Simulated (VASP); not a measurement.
# GaAs (I-4m2) in VASP: notebook, part 2 of 2

VASP 6.6.1. Earlier steps stand in the parts before.

## 3. Dielectric tensor, r2SCAN (epitaxial xy strain -1.0%)

INCAR

```
SYSTEM = GaAs
PREC = Accurate ; ENCUT = 520
EDIFF = 1E-8 ; ISMEAR = 0
SIGMA = 0.01 ; LREAL = .FALSE.
LASPH = .TRUE. ; NELM = 100
ALGO = Normal ; ISIF = 2
LWAVE = .FALSE. ; LCHARG = .FALSE.
METAGGA = R2SCAN ; LMIXTAU = .TRUE.
LCALCEPS = .TRUE.
```

KPOINTS

```
regular mesh
0
G
  6 6 6
  0 0 0
```

POSCAR

```
GaAs
1.0
    0.0000000000      2.8047542445      2.8573279734
    2.8047542445      0.0000000000      2.8573279734
    2.8047542445      2.8047542445      0.0000000000
Ga As
1 1
Direct
    0.0000000000      0.0000000000      0.0000000000
    0.2500000000      0.2500000000      0.2500000000
```

Potentials or basis: VASP PAW PBE potentials, release 64 (Ga_d, As).

Launch:

```bash
$ cat potpaw_PBE.64/Ga_d/POTCAR potpaw_PBE.64/As/POTCAR > POTCAR
$ mpirun -np 1 vasp_std > vasp.out
```

OUTCAR:

```text
SYSTEM = GaAs
   PREC = Accurate
   ENCUT = 520
   EDIFF = 1E-8
   ISMEAR = 0
   LREAL = .FALSE.
   LASPH = .TRUE.
   NELM = 100
   ISIF = 2
   METAGGA = R2SCAN

 ion  position               nearest neighbor table
   1  0.000  0.000  0.000-   2 2.44   2 2.44   2 2.44   2 2.44
   2  0.250  0.250  0.250-   1 2.44   1 2.44   1 2.44   1 2.44

  LATTYP: Found a body centered tetragonal cell.
 ALAT       =     3.9665214917
 C/A-ratio  =     1.4407222950

  Lattice vectors:

 A1 = (  -2.8047542445,   0.0000000000,   2.8573279734)
 A2 = (   2.8047542445,   0.0000000000,   2.8573279734)
 A3 = (   0.0000000000,   2.8047542445,  -2.8573279734)

Analysis of symmetry for initial positions (statically):
=====================================================================
 Subroutine PRICEL returns:
 Original cell was already a primitive cell.

 Routine SETGRP: Setting up the symmetry group for a
 body centered tetragonal supercell.

[... 579 lines left out ...]
  z     0.00000     0.00000     0.00000    -2.21910     0.00000     0.00000

 PIEZOELECTRIC TENSOR (including local field effects) (C/m^2)
          XX          YY          ZZ          XY          YZ          ZX
  --------------------------------------------------------------------------------
  x    -0.00000     0.00000     0.00000     0.00000    -0.82209    -0.00000
  y     0.00000    -0.00000     0.00000     0.00000     0.00000    -0.82210
  z     0.00000     0.00000     0.00000    -0.79087     0.00000     0.00000

 BORN EFFECTIVE CHARGES (including local field effects) (in |e|, cummulative output)
 ---------------------------------------------------------------------------------
 ion    1
    1     2.09100    -0.00000     0.00000
    2     0.00000     2.09100     0.00000
    3     0.00000     0.00000     2.18650
 ion    2
    1    -2.09100     0.00000     0.00000
    2    -0.00000    -2.09100     0.00000
    3     0.00000     0.00000    -2.18650

  FORCE on cell =-STRESS in cart. coord.  units (eV):
  Direction    XX          YY          ZZ          XY          YZ          ZX
  --------------------------------------------------------------------------------------
  -------------------------------------------------------------------------------------
  Total        0.4007399      0.4007399      0.0347344      0.0000000     -0.0000000      0.0000000
  in kB       14.2821454     14.2821454      1.2379149      0.0000000     -0.0000000      0.0000000
  external PRESSURE =       9.9340685 kB  Pullay stress =       0.0000000 kB

 VOLUME and BASIS-vectors are now :
 -----------------------------------------------------------------------------
  energy-cutoff  :      520.00
  volume of cell :       44.96
      direct lattice vectors                 reciprocal lattice vectors
     0.000000000  2.804754245  2.857327973    -0.178268738  0.178268738  0.174988662
     2.804754245  0.000000000  2.857327973     0.178268738 -0.178268738  0.174988662
     2.804754245  2.804754245  0.000000000     0.178268738  0.178268738 -0.174988662

 POSITION                                       TOTAL-FORCE (eV/Angst)
 -----------------------------------------------------------------------------------
      0.00000      0.00000      0.00000        -0.000000     -0.000000      0.000000
      1.40238      1.40238      1.42866         0.000000      0.000000      0.000000
 -----------------------------------------------------------------------------------
    total drift:                                0.000007      0.000007     -0.000010

  FREE ENERGIE OF THE ION-ELECTRON SYSTEM (eV)
  ---------------------------------------------------
  free  energy   TOTEN  =       -27.0325422021 eV

  energy  without entropy=      -27.0325422021  energy(sigma->0) =      -27.03254220
```

OSZICAR:

```text
N       E                     dE             d eps       ncg     rms          rms(c)
DAV:   1     0.620422772456E+02    0.62042E+02   -0.97790E+03   796   0.203E+03
DAV:   2    -0.225287527338E+02   -0.84571E+02   -0.81889E+02   870   0.342E+02
[... lines left out ...]
DMP:  25    -0.270325421297E+02   -0.23821E-07   -0.20928E-07   884   0.227E-07   0.571E-07
DMP:  26    -0.270325421496E+02   -0.19932E-07   -0.17564E-07   884   0.190E-07   0.479E-07
DMP:  27    -0.270325421664E+02   -0.16768E-07   -0.14743E-07   884   0.160E-07   0.402E-07
DMP:  28    -0.270325421804E+02   -0.13989E-07   -0.12378E-07   884   0.134E-07   0.338E-07
DMP:  29    -0.270325421922E+02   -0.11833E-07   -0.10392E-07   884   0.113E-07   0.284E-07
DMP:  30    -0.270325422021E+02   -0.98744E-08   -0.87262E-08   884   0.945E-08   0.238E-07
   1 F= -.27032542E+02 E0= -.27032542E+02  d E =-.613111E-15
```

It took 62 min on 1 thread of Intel Xeon Platinum 8488C (Sapphire Rapids), shared host; peak memory 0.42 GiB.

Results:

| Quantity | Value |
| --- | --- |
| Band gap on the k mesh | 0.99 eV |
| Electronic dielectric tensor (diagonal) | 10.83, 10.83, 10.96 |
| Born charges (mean of the diagonal) | Ga +2.12; As -2.12 e |

Levels at points of the mesh, in eV from the valence-band top:
```tsv
k point	band 6	band 7	band 8	band 9	band 10	band 11	band 12	band 13
(0.00, 0.00, 0.00)	-13.28	-0.12	0.00	0.00	0.99	3.98	3.98	4.04
(0.50, 0.00, 0.00)	-11.42	-6.88	-1.31	-1.15	1.33	4.89	5.01	8.26
(0.50, 0.50, 0.00)	-10.68	-7.14	-2.75	-2.75	1.79	2.03	10.86	10.86
(0.50, 0.00, 0.50)	-10.61	-7.02	-2.88	-2.87	1.66	1.84	10.79	10.90
```

Electronic dielectric tensor:
```
10.83  0.00  0.00
 0.00 10.83  0.00
 0.00  0.00 10.96
```

Born effective charge tensors (e):
atom 1, Ga
```
2.09 0.00 0.00
0.00 2.09 0.00
0.00 0.00 2.19
```
atom 2, As
```
-2.09  0.00  0.00
 0.00 -2.09  0.00
 0.00  0.00 -2.19
```

Dipole moments of the cell (e·Å, modulo the quantum; the electronic one includes what the last applied field induces): ionic 7.012, 7.012, 7.143; electronic 0.020, 0.020, 0.045

Caveat: the cell differs from its parent crystal (epitaxial xy strain -1.0%); the PAW data sets were made with another functional, which shifts forces and pressure a little.

## 4. Dielectric tensor, r2SCAN (epitaxial xy strain +1.0%)

INCAR

```
PREC     = Accurate       # precision mode
ENCUT    = 520            # plane-wave cutoff, eV
EDIFF    = 1E-8           # SCF threshold, eV
ISMEAR   = 0              # smearing method
SIGMA    = 0.01           # smearing width, eV
LREAL    = False          # projectors in reciprocal space
LASPH    = True           # aspherical terms in the spheres
NELM     = 60             # most SCF steps
ALGO     = Normal         # electronic algorithm
ISIF     = 2              # what is computed and relaxed
LWAVE    = False          # write WAVECAR
LCHARG   = False          # write CHGCAR
METAGGA  = R2SCAN         # meta-GGA
LMIXTAU  = True         
LCALCEPS = True
```

KPOINTS

```
regular mesh
0
Gamma
  6 6 6
```

POSCAR

```
GaAs
1.0
    0.0000000000      2.8614159464      2.8090795023
    2.8614159464      0.0000000000      2.8090795023
    2.8614159464      2.8614159464      0.0000000000
Ga As
1 1
Direct
    0.0000000000      0.0000000000      0.0000000000
    0.2500000000      0.2500000000      0.2500000000
```

Potentials or basis: VASP PAW PBE potentials, release 64 (Ga_d, As).

Launch:

```bash
$ cat potpaw_PBE.64/Ga_d/POTCAR potpaw_PBE.64/As/POTCAR > POTCAR
$ mpirun -np 1 vasp_std > vasp.out
```

OUTCAR:

```text
PREC = Accurate
   ENCUT = 520
   EDIFF = 1E-8
   ISMEAR = 0
   LREAL = False
   LASPH = True
   NELM = 60
   ISIF = 2
   METAGGA = R2SCAN

 ion  position               nearest neighbor table
   1  0.000  0.000  0.000-   2 2.46   2 2.46   2 2.46   2 2.46
   2  0.250  0.250  0.250-   1 2.46   1 2.46   1 2.46   1 2.46

  LATTYP: Found a body centered tetragonal cell.
 ALAT       =     4.0466532390
 C/A-ratio  =     1.3883470297

  Lattice vectors:

 A1 = (   0.0000000000,  -2.8614159464,  -2.8090795023)
 A2 = (   0.0000000000,   2.8614159464,  -2.8090795023)
 A3 = (   2.8614159464,   0.0000000000,   2.8090795023)

Analysis of symmetry for initial positions (statically):
=====================================================================
 Subroutine PRICEL returns:
 Original cell was already a primitive cell.

 Routine SETGRP: Setting up the symmetry group for a
 body centered tetragonal supercell.

 Subroutine GETGRP returns: Found  8 space group operations
 (whereof  8 operations were pure point group operations)
 out of a pool of 16 trial point group operations.

The static configuration has the point symmetry D_2d.

Analysis of symmetry for dynamics (positions and initial velocities):
=====================================================================
 Subroutine PRICEL returns:
 Original cell was already a primitive cell.

 Routine SETGRP: Setting up the symmetry group for a
 body centered tetragonal supercell.

 Subroutine GETGRP returns: Found  8 space group operations
 (whereof  8 operations were pure point group operations)
 out of a pool of 16 trial point group operations.

The dynamic configuration has the point symmetry D_2d.

 Subroutine INISYM returns: Found  8 space group operations
 (whereof  8 operations are pure point group operations),
 and found     1 'primitive' translations

----------------------------------------------------------------------------------------

                                     Primitive cell

  volume of cell :      45.9998

  direct lattice vectors                    reciprocal lattice vectors
     0.000000000  2.861415946  2.809079502    -0.174738664  0.174738664  0.177994250
     2.861415946  0.000000000  2.809079502     0.174738664 -0.174738664  0.177994250
     2.861415946  2.861415946  0.000000000     0.174738664  0.174738664 -0.177994250

  length of vectors
     4.009816563  4.009816563  4.046653239     0.304547459  0.304547459  0.304547459

  position of ions in fractional coordinates (direct lattice)
     0.000000000  0.000000000  0.000000000
     0.250000000  0.250000000  0.250000000

  ion indices of the primitive-cell ions
   primitive index   ion index
                 1           1
                 2           2

----------------------------------------------------------------------------------------

 KPOINTS: regular mesh

Automatic generation of k-mesh.
 Grid dimensions read from file:
[... 83 lines left out ...]
   IMIX   =      4    mixing-type and parameters
     AMIX     =   0.40;   BMIX     =  1.00
     AMIX_MAG =   1.60;   BMIX_MAG =  1.00
  volume/ion in A,a.u.               =      23.00       155.21
  Fermi-wavevector in a.u.,A,eV,Ry     =   1.197421  2.262798 19.508277  1.433818
  Thomas-Fermi vector in A             =   2.333337
   LORBIT       =      0    0 simple, 1 ext, 2 COOP (PROOUT), +10 PAW based schemes
   METAGGA = R2SCAN    functional components
   LHFCALC =     F    Hartree Fock is set to
   AEXX    =    0.0000 exact exchange contribution
   IVDW    =     0    specifies the selected vdW correction
   LEPSILON=     F    determine dielectric tensor
   LRPA    =     F    only Hartree local field effects (RPA)
   LRPA       =     F
 non-spin polarized calculation
 Gauss-broadening in eV      SIGMA  =   0.01
  energy-cutoff  :      520.00
  volume of cell :       46.00
 maximum number of plane-waves:      1254
 NGX is ok and might be reduce to    30
   NGX = 15   NGY = 15   NGZ = 15

 number of electron      17.9999988 magnetization

 Free energy of the ion-electron system (eV)
  ---------------------------------------------------
  ext. energy  EPLUGINS =         0.00000000
  ---------------------------------------------------
  free energy    TOTEN  =       -27.03339278 eV

  energy without entropy =      -27.03339278  energy(sigma->0) =      -27.03339278

 E-fermi :   3.6830     XC(G=0): -10.1667

 val. band max:        3.5888070645   @ k =   0.0000   0.0000   0.0000
 cond. band min:   10000.0000000000   @ k =   0.0000   0.0000   0.0000
 fundamental gap:   9996.4111929355
 Fermi energy:         3.6829765881

 k-point     1 :       0.0000    0.0000    0.0000
  band No.  band energies     occupation
      1     -11.7002      2.00000
      2     -11.6987      2.00000
      3     -11.6949      2.00000
      4     -11.6150      2.00000
      5     -11.6114      2.00000
      6      -9.5599      2.00000
      7       3.4818      2.00000
      8       3.4819      2.00000
      9       3.5888      2.00000
     10   10000.0000      0.00000
     11   10000.0000      0.00000
     12   10000.0000      0.00000
     13   10000.0000      0.00000
[... 354 lines left out ...]
  band No.  band energies     occupation
      1     -11.8012      2.00000
      2     -11.6582      2.00000
      3     -11.6543      2.00000
      4     -11.6293      2.00000
      5     -11.6047      2.00000
      6      -7.2854      2.00000
      7      -3.0023      2.00000
      8       0.2439      2.00000
      9       1.1517      2.00000
     10   10000.0000      0.00000
     11   10000.0000      0.00000
     12   10000.0000      0.00000
     13   10000.0000      0.00000

 [... further k-points ...]

------------------------ aborting loop because EDIFF is reached ----------------------------------------

            Ionic dipole moment: p[ion]=(     7.15354     7.15354     7.02270 ) |e| Angst

 Total electronic dipole moment: p[elc]=(     0.02194     0.02194     0.04735 ) |e| Angst

 MACROSCOPIC STATIC DIELECTRIC TENSOR (including local field effects)
 ------------------------------------------------------
          11.271981     0.000000     0.000000
           0.000000    11.271981     0.000000
           0.000000     0.000000    11.182207
 ------------------------------------------------------

 PIEZOELECTRIC TENSOR (including local field effects) (e Angst)
          XX          YY          ZZ          XY          YZ          ZX
  --------------------------------------------------------------------------------
  x     0.00000     0.00000     0.00000     0.00000    -2.35897    -0.00000
  y     0.00000     0.00000     0.00000     0.00000     0.00000    -2.35897
  z     0.00000     0.00000     0.00000    -2.47321     0.00000     0.00000

 PIEZOELECTRIC TENSOR (including local field effects) (C/m^2)
          XX          YY          ZZ          XY          YZ          ZX
  --------------------------------------------------------------------------------
  x     0.00000     0.00000     0.00000     0.00000    -0.82163    -0.00000
  y     0.00000     0.00000     0.00000     0.00000     0.00000    -0.82163
  z     0.00000     0.00000     0.00000    -0.86142     0.00000     0.00000

 BORN EFFECTIVE CHARGES (including local field effects) (in |e|, cummulative output)
 ---------------------------------------------------------------------------------
 ion    1
    1     2.19893     0.00000     0.00000
    2    -0.00000     2.19893     0.00000
    3     0.00000     0.00000     2.10010
 ion    2
    1    -2.19893     0.00000     0.00000
    2     0.00000    -2.19893     0.00000
    3     0.00000     0.00000    -2.10010

  FORCE on cell =-STRESS in cart. coord.  units (eV):
  Direction    XX          YY          ZZ          XY          YZ          ZX
  --------------------------------------------------------------------------------------
  -------------------------------------------------------------------------------------
  Total       -0.3150769     -0.3150769      0.0278525      0.0000000      0.0000000      0.0000000
  in kB      -10.9741544    -10.9741544      0.9701053      0.0000000      0.0000000      0.0000000
  external PRESSURE =      -6.9927345 kB  Pullay stress =       0.0000000 kB

 VOLUME and BASIS-vectors are now :
 -----------------------------------------------------------------------------
  energy-cutoff  :      520.00
  volume of cell :       46.00
      direct lattice vectors                 reciprocal lattice vectors
     0.000000000  2.861415946  2.809079502    -0.174738664  0.174738664  0.177994250
     2.861415946  0.000000000  2.809079502     0.174738664 -0.174738664  0.177994250
     2.861415946  2.861415946  0.000000000     0.174738664  0.174738664 -0.177994250

 POSITION                                       TOTAL-FORCE (eV/Angst)
 -----------------------------------------------------------------------------------
      0.00000      0.00000      0.00000        -0.000000      0.000000     -0.000000
      1.43071      1.43071      1.40454         0.000000     -0.000000      0.000000
 -----------------------------------------------------------------------------------
    total drift:                               -0.000005     -0.000005      0.000010

  FREE ENERGIE OF THE ION-ELECTRON SYSTEM (eV)
  ---------------------------------------------------
  free  energy   TOTEN  =       -27.0333927751 eV

  energy  without entropy=      -27.0333927751  energy(sigma->0) =      -27.03339278
```

Run time: 70 min. Hardware: 1 thread of Intel Xeon Platinum 8488C (Sapphire Rapids), shared host; peak memory 0.41 GiB.

Results:

| Property | Result |
| --- | --- |
| Band gap on the k mesh | 0.78 eV |
| Electronic dielectric tensor (diagonal) | 11.27, 11.27, 11.18 |
| Born charges (mean of the diagonal) | Ga +2.17; As -2.17 e |

Levels at points of the mesh, in eV from the valence-band top:
```
           k point  band 5  band 6  band 7  band 8  band 9  band 10  band 11  band 12  band 13
(0.00, 0.00, 0.00)  -15.20  -13.15   -0.11   -0.11    0.00     0.78     3.93     3.98     3.98
(0.50, 0.00, 0.00)  -15.20  -11.35   -6.79   -1.30   -1.15     1.23     4.84     4.98     8.19
(0.50, 0.50, 0.00)  -15.19  -10.55   -6.91   -2.86   -2.86     1.64     1.76    10.64    10.64
(0.50, 0.00, 0.50)  -15.19  -10.62   -7.02   -2.75   -2.73     1.76     1.94    10.57    10.67
```

Electronic dielectric tensor:
```
11.27  0.00  0.00
 0.00 11.27  0.00
 0.00  0.00 11.18
```

Born effective charge tensors (e):
atom 1, Ga
```
2.20 0.00 0.00
0.00 2.20 0.00
0.00 0.00 2.10
```
atom 2, As
```
-2.20  0.00  0.00
 0.00 -2.20  0.00
 0.00  0.00 -2.10
```

Dipole moments of the cell (e·Å, modulo the quantum; the electronic one includes what the last applied field induces): ionic 7.154, 7.154, 7.023; electronic 0.022, 0.022, 0.047

Caveat: the cell differs from its parent crystal (epitaxial xy strain +1.0%); semilocal functionals underestimate gaps, and a narrow one can read as zero; the PAW data sets were made with another functional, which shifts forces and pressure a little. A k mesh can miss the band edges.

## 5. Summary

| cell | gap on the mesh (eV) |
| --- | --- |
| a = 4.001, b = 4.001, c = 3.926 Å, angles 60.6, 60.6, 58.8°, 2 atoms | 1.04 |
| a = 4.004, b = 4.004, c = 3.967 Å, angles 60.3, 60.3, 59.4°, 2 atoms | 0.99 |
| a = 4.010, b = 4.010, c = 4.047 Å, angles 59.7, 59.7, 60.6°, 2 atoms | 0.78 |

Alike in all rows: task dielectric tensor; level r2SCAN; potentials or basis VASP PAW PBE potentials, release 64 (Ga_d, As); no spin polarisation; k mesh 6 × 6 × 6; cutoff (eV) 520; smearing gaussian 0.01 eV.

Caveats: the PAW data sets were made with another functional, which shifts forces and pressure a little; semilocal functionals underestimate gaps, and a narrow one can read as zero (at least some runs).

Total energies depend on the potentials used, so only differences within one code and one set of settings carry meaning.

Where the log of VASP gives a gap of about 10000 eV, its empty bands hold a placeholder energy. The results here don't use that gap.

Follow-up:

There is a warning in the output of some of the VASP runs behind these results:

```
One or more components of EFIELD_PEAD are too large for comfort. In
all probability, you are too near to the onset of Zener tunneling.
Possible SOLUTIONS:
) Choose a smaller electric field.
) Use a less dense grid of k-points.
```

The finite field is too strong for this gap and k mesh. Near the onset of Zener tunnelling the polarised state is no longer stable, and the response needn't be linear. A weaker field also needs a tight EDIFF, as the signal shrinks with it.

The runs in the next table were repeated with the change shown and all else as before. The warning no longer appears. No other runs are compared here.

| run | change | quantity | first run | second run |
| --- | --- | --- | --- | --- |
| GaAs, r2SCAN, 6×6×6 mesh, input cell of 23.00 Å³ per atom | EFIELD_PEAD default → 0.002 0.002 0.002 | electronic dielectric constant, mean of the diagonal | 11.24 | 11.00 |
| GaAs, r2SCAN, 6×6×6 mesh, input cell of 22.48 Å³ per atom | EFIELD_PEAD default → 0.002 0.002 0.002 | electronic dielectric constant, mean of the diagonal | 10.87 | 10.69 |

The weaker fields' signals are nearer the noise of the electronic convergence, so the differences are a guide to the uncertainty rather than corrections.

All runs used VASP 6.6.1, the later ones in a build with local bug fixes that don't change this comparison. The second runs took 18 min to 31 min each on one core of an Intel Xeon, on a shared host.
